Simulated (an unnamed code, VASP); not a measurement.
# PtS2 in two plane-wave programs, part 2 of 2

One calculation is typed for both programs; each brings its own data sets. How far apart do they land? The cell is taken from a series of runs on this material, whose earlier steps may have relaxed, scaled, displaced or heated it; both programs get it as it stands.

VASP 6.6.1 and the unnamed code.

So far: Set-up; VASP: zone-centre phonons, PBE with D3(BJ).

## 3. The unnamed code: zone-centre phonons, PBE with D3(BJ)

Level of this step: the unnamed code beside VASP: Kohn-Sham DFT, plane waves, PBE with D3(BJ) (unnamed code).

The unnamed code runs on its PAW soft_1 files.

The same cell, functional and mesh now go to the unnamed code, which takes its cutoff from its data sets.

input.yaml reads:

```yaml
crystal:
  lattice:
    - [3.5602063152, 0.0, 0.0]
    - [-1.7801031576, 3.0832291116, 0.0]
    - [0.0, 0.0, 38.67999328]
  atoms:
    - { symbol: Pt, position: [0.0, 0.0, 0.2415776845] }
    - { symbol: S, position: [0.3333333333, 0.6666666667, 0.2728581619] }
    - { symbol: S, position: [0.6666666667, 0.3333333333, 0.2094874413] }
    - { symbol: Pt, position: [0.0, 0.0, 0.3644203526] }
    - { symbol: S, position: [0.3333333333, 0.6666666667, 0.3965105957] }
    - { symbol: S, position: [0.6666666667, 0.3333333333, 0.3331398752] }
  periodic: [true, true, false]
kpoints:
  mp_grid: { grid: [9, 9, 1] }
hamiltonian:
  xc: pbe
  dispersion: d3bj
  pseudopotentials: { kind: paw, paw: { folder: soft_1 } }
scf:
  occupations: { method: fixed }
output:
  eigenvalues: true
phonons:
  method: dfpt
```

The run is started by

```console
$ dft run input.yaml --threads 8 --pin off --max-ram 20480MiB --backend cpu --events-out ev --progress --plain --runs-dir out
```

Numbers of over 12 decimals in the logs are rounded to 6 here.

Output:

```text
Warning: crystal.symmetry: narrowed to the stabiliser of the run's FFT grids — unitary ops 12 → 6. A phonons.method: dfpt run fills in the rows of the dynamical matrix that it does not solve by its symmetry operations, which is exact only for operations that map its FFT grids onto themselves: filled in by any other, the frequencies could depend on the order in which like atoms are typed, or, by more than the grids' own error, on where the crystal sits among the grids' points. Excluded: 6 operations. The run can therefore solve more perturbations, solve them on more k-points, or both, and cost more. [rest of the remark cut]
Engine: dft, aarch64-unknown-linux-gnu
Pseudopotentials: kind: paw
Pseudopotential: Pt, paw, valence charge 18, recommended cutoff 420 eV (normal), soft_1/Pt.paw
Pseudopotential: S, paw, valence charge 6, recommended cutoff 420 eV (normal), soft_1/S.paw
Functional definition: PBE
  parameter kappa = 0.804
  parameter beta = 0.066725
  exchange = pbe_x(kappa = kappa, mu = beta*pi^2/3)
  correlation = pbe_c(beta = beta)
Crystal: 6 atoms, lattice volume = 424.588 Å³
Basis set: ecut = 420 eV, 8187 PW (Γ), exchange–correlation on 48×48×540 points (8 copies of the dense FFT grid, shifted against one another)
Bands: 36, of which v1, the nominal top of the filled ones, is band 30 counted from 1 (29 counted from 0)
Symmetry: 12 space group operations
k-points: 25 of 81 (irreducible under 2 space group operations, time reversal used)
Non-local potential: Pt, projectors of the file, l = 0: 3, l = 1: 2, l = 2: 2, l = 3: 1
Non-local potential: S, projectors of the file, l = 0: 2, l = 1: 2, l = 2: 1
PAW form: soft (Blöchl's): semilocal exchange-correlation on the pseudo side does not see the compensation charge
PAW one-centre angular grid: Pt, 590 points (default); XC on 64 Gauss nodes
PAW one-centre angular grid: S, 110 points (default); XC on 64 Gauss nodes
Initial density: superposition of atomic densities (neutral atoms: chi_scale 0, normalization atom)
Initial wavefunctions: pseudopotential atomic-orbital guess
Functional: x = pbe(κ = 0.804, μ = 0.219515), c = pbe(β = 0.066725)
SCF iter   1: F=—  HF=-28664.493960 eV  |F-HF|=—  |Δ(HF+E_count)|=         —  Δρ=5.15e-2  dr2=1.38e1  ethr=3.10e-3  ⟨swp⟩=7.7  Hψ=5136  notcnv=0  defer=87
preconditioner: auto → Resta (q_TF=auto, 1.969 Å⁻¹)  ε∞=2.9  [insulator: Δε(μ)=1.437 eV  Ē_g=8.628 eV  n_scr=24 (ndim 8)  ℏωp=12.0 eV  f_vac=0.721  ε∞_Penn≈2.9  vacuum switching on, ρ_ref=5.4e-3 e/Å³]
SCF iter   2: F=—  HF=-28662.854316 eV  |F-HF|=—  |Δ(HF+E_count)|=    1.64e0  Δρ=2.66e-2  dr2=5.07e0  ethr=3.10e-3  ⟨swp⟩=4.6  Hψ=2873  notcnv=0  defer=88
SCF iter   3: F=—  HF=-28661.885921 eV  |F-HF|=—  |Δ(HF+E_count)|=   9.68e-1  Δρ=1.09e-2  dr2=1.83e-1  ethr=3.10e-3  ⟨swp⟩=4.2  Hψ=2224  notcnv=0  defer=88
SCF iter   4: F=—  HF=-28661.994010 eV  |F-HF|=—  |Δ(HF+E_count)|=   1.08e-1  Δρ=6.18e-3  dr2=1.06e0  ethr=3.04e-4  ⟨swp⟩=4.2  Hψ=2258  notcnv=0  defer=98
SCF iter   5: F=—  HF=-28661.894618 eV  |F-HF|=—  |Δ(HF+E_count)|=   9.94e-2  Δρ=2.02e-3  dr2=2.29e-2  ethr=3.04e-4  ⟨swp⟩=4.2  Hψ=1525  notcnv=0  defer=99
SCF iter   6: F=—  HF=-28661.892197 eV  |F-HF|=—  |Δ(HF+E_count)|=   2.42e-3  Δρ=5.76e-4  dr2=2.54e-3  ethr=3.82e-5  ⟨swp⟩=3.9  Hψ=2236  notcnv=0  defer=100
SCF iter   7: F=—  HF=-28661.891889 eV  |F-HF|=—  |Δ(HF+E_count)|=   3.08e-4  Δρ=2.34e-4  dr2=3.97e-4  ethr=4.24e-6  ⟨swp⟩=2.9  Hψ=1772  notcnv=0  defer=100
SCF iter   8: F=—  HF=-28661.891822 eV  |F-HF|=—  |Δ(HF+E_count)|=   6.73e-5  Δρ=3.09e-5  dr2=6.20e-6  ethr=6.62e-7  ⟨swp⟩=3.1  Hψ=1845  notcnv=0  defer=100
SCF iter   9: F=—  HF=-28661.891832 eV  |F-HF|=—  |Δ(HF+E_count)|=   9.80e-6  Δρ=5.30e-6  dr2=1.45e-7  ethr=1.03e-8  ⟨swp⟩=4.1  Hψ=2442  notcnv=0  defer=99
SCF iter  10: F=—  HF=-28661.891892 eV  |F-HF|=—  |Δ(HF+E_count)|=   5.97e-5  Δρ=1.54e-6  dr2=1.87e-8  ethr=2.42e-10  ⟨swp⟩=3.5  Hψ=2080  notcnv=0  defer=96
SCF iter  11: F=—  HF=-28661.891892 eV  |F-HF|=—  |Δ(HF+E_count)|=   1.55e-9  Δρ=2.13e-7  dr2=1.98e-10  ethr=3.12e-11  ⟨swp⟩=3.0  Hψ=1837  notcnv=0  defer=96
SCF iter  12: F=-28661.891892 eV  HF=-28661.891892 eV  |F-HF|=8.73e-11  |Δ(HF+E_count)|=  1.38e-10  Δρ=5.75e-8  dr2=2.85e-11  ethr=1.00e-12  ⟨swp⟩=33.9  Hψ=11294  notcnv=0
SCF 1 converged in 12 iterations: F = -28661.891892 eV  dr2 = 2.85e-11
  greatest PAW one-centre occupation: 1.000 electrons in one spin orbital (limit 2), on the Pt atom at site 3 (counted from 0), in its partial waves of l = 0
DFPT response loops at Γ: preconditioner auto → none (the input reference at scf.mixing.eps_inf says where Resta's filter doesn't serve); β = 0.50; Broyden in place of MSR1
SCF converged after 12 iterations
Free energy (F): -28661.891892 eV
Harris-Foulkes:  -28661.891892 eV  (|F-HF|=8.73e-11)
Internal energy: -28661.891892 eV  (E = F + TS)
E sigma→0 (E₀):  -28661.891892 eV
Fermi energy:    -5.513277 eV
--- Per-component energies (eV) ---
  E_band       = -1619.994110
  E_kinetic    = 1611.942062
  E_local      = -205311.199547  (includes V_loc(G=0)·N_el)
  E_nonlocal   = 543.871260
  E_hartree    = 101540.361840
  E_xc         = -819.307830
  E_vxc        = -872.435435  (∫ρ·V_xc dr)
  E_paw        = -21400.844168  (= ΣΔE_a)
  E_vpaw       = -672.897498  (= ΣTr[D̂ρ^β])
  E_aug_tail   = 0.002235  (compensation charges beyond the density's cutoff)
  E_ewald      = 95175.413059
  E_disp       = -2.130804  (pairwise vdW)
  E_smearing   = -0.000000  (= −TS)
  E_closure    = -0.000000  (closes the sum)
  Σ components = -28661.891892   (vs F -28661.891892, Δ=0.00e0)
--- Band table (eV; the first three rows and the last of 25) ---
  k-point 0: bands = [... 26 lower, -6.8553, -6.6206, -6.6206, -5.7802, -3.4515, -3.4515, -2.9772, -2.9772, ... 2 higher]
  k-point 1: bands = [... 26 lower, -6.7035, -6.5548, -6.4988, -5.5133, -3.9908, -3.6666, -3.6503, -3.1329, ... 2 higher]
  k-point 2: bands = [... 26 lower, -6.8615, -6.6246, -6.5311, -6.0187, -4.6340, -4.0050, -3.9194, -3.3348, ... 2 higher]
  k-point 24: bands = [... 26 lower, -7.5914, -7.4643, -6.7981, -6.2904, -4.5824, -4.1638, -3.8525, -3.5997, ... 2 higher]
--- Phonons (Γ-DFPT): 12 representative perturbations + reference, on 25 of 81 k-points (Σ response iterations 55) ---
  ASR residual: 1.105e-4 → 0.000e0 eV/Å²; symmetrization residual: 4.179e-5 eV/Å²
  The last average, over the group as it would stand without the narrowing to the FFT grids, took up to 9.800e-6 eV/Å² of the zone centre's force constants
  pairwise dispersion correction: d3bj (s6 = 1.0, s8 = 0.7875, a1 = 0.4289, a2_bohr = 4.4407), with the weights of each atom's references fixed at the reference crystal's, and the forces and stress that the weights' published response gives there kept as a pressure on the atom's counted neighbours (hamiltonian.dispersion)
  ASR residual per site (eV/Å²): 2.25e-5 6.48e-5 1.10e-4 2.80e-5 1.06e-4 7.42e-5
  Γ frequencies (cm⁻¹): 0.00 0.00 0.00 32.54 33.92 33.92 287.54 287.54 289.32 289.32 312.05 312.05 318.60 320.61 330.61 335.55 335.55 339.66
  non-analytic LO–TO correction: not included (Born effective charges unavailable; polar crystals: no LO–TO splitting at Γ)
```

Elapsed: 92 s, on 8 threads of Arm Neoverse V1, shared host; peak memory 2 GiB.

## 4. Side by side

Known differences besides the potentials themselves: fixed occupations in the unnamed code, narrow Gaussian smearing in VASP; the unnamed code cuts the interaction across the vacuum, VASP repeats the sheet with a dipole correction (LDIPOL); the data sets hold 60 valence electrons in the unnamed code (on its PAW soft_1 files) and 44 in VASP; the cutoff is 420 eV in the unnamed code and 500 eV in VASP; the unnamed code takes the dispersion share of the force constants at frozen C6 weights, VASP differentiates the full forces; VASP uses finite displacements, the unnamed code perturbation theory. Total energies have different zeros and are not compared.

Compared:

| quantity | unnamed code | VASP | difference |
| --- | --- | --- | --- |
| optical mode 1 (cm⁻¹) | 32.5 | 32.8 | -0.3 |
| optical mode 2 to 3 (cm⁻¹) | 33.9 | 33.8 | +0.1 |
| optical mode 4 to 5 (cm⁻¹) | 287.5 | 286.3 | +0.42 % |
| optical mode 6 to 7 (cm⁻¹) | 289.3 | 288.1 | +0.42 % |
| optical mode 8 to 9 (cm⁻¹) | 312.1 | 311.4 | +0.21 % |
| optical mode 10 (cm⁻¹) | 318.6 | 318.6 | +0.01 % |
| optical mode 11 (cm⁻¹) | 320.6 | 320.4 | +0.05 % |
| optical mode 12 (cm⁻¹) | 330.6 | 330.1 | +0.15 % |
| optical mode 13 to 14 (cm⁻¹) | 335.6 | 334.7 | +0.24 % |
| optical mode 15 (cm⁻¹) | 339.7 | 339.2 | +0.15 % |

Modes are paired by rising frequency, not by their patterns, so a pair may set unlike modes beside each other; they are those without the splitting of longitudinal modes. Where the cell holds vacuum, a pressure given here is an average over it and none of the material.

## 5. What came out

```json
{
  "r.m.s. difference of the optical zone-centre modes, each program's sorted by frequency (zone-centre phonons, PBE with D3(BJ))": "0.75 cm⁻¹"
}
```

What this shows: The r.m.s. difference of the optical zone-centre modes, each program's sorted by frequency is 0.75 cm⁻¹ (zone-centre phonons, PBE with D3(BJ)). The data sets hold unlike numbers of valence electrons (60 in the unnamed code and 44 in VASP), so part of the differences may come from the potentials. How closely two codes agree says nothing of how well the functional describes the real material.

[Lines on the potential files, build, host, timing and source positions are cut from VASP's logs without a mark.]

[Logs are printed without paths, hosts, clocks, repeated set-up lines and the standing remarks that a program may print on its own settings, such as how far it seeks lower states.]

[Hosts, paths, dates, database ids (printed as entryN), source tags and the programs' standing remarks are cut or masked in the printed files.]

[VASP runs that did not converge can be left out without a line of their own.]
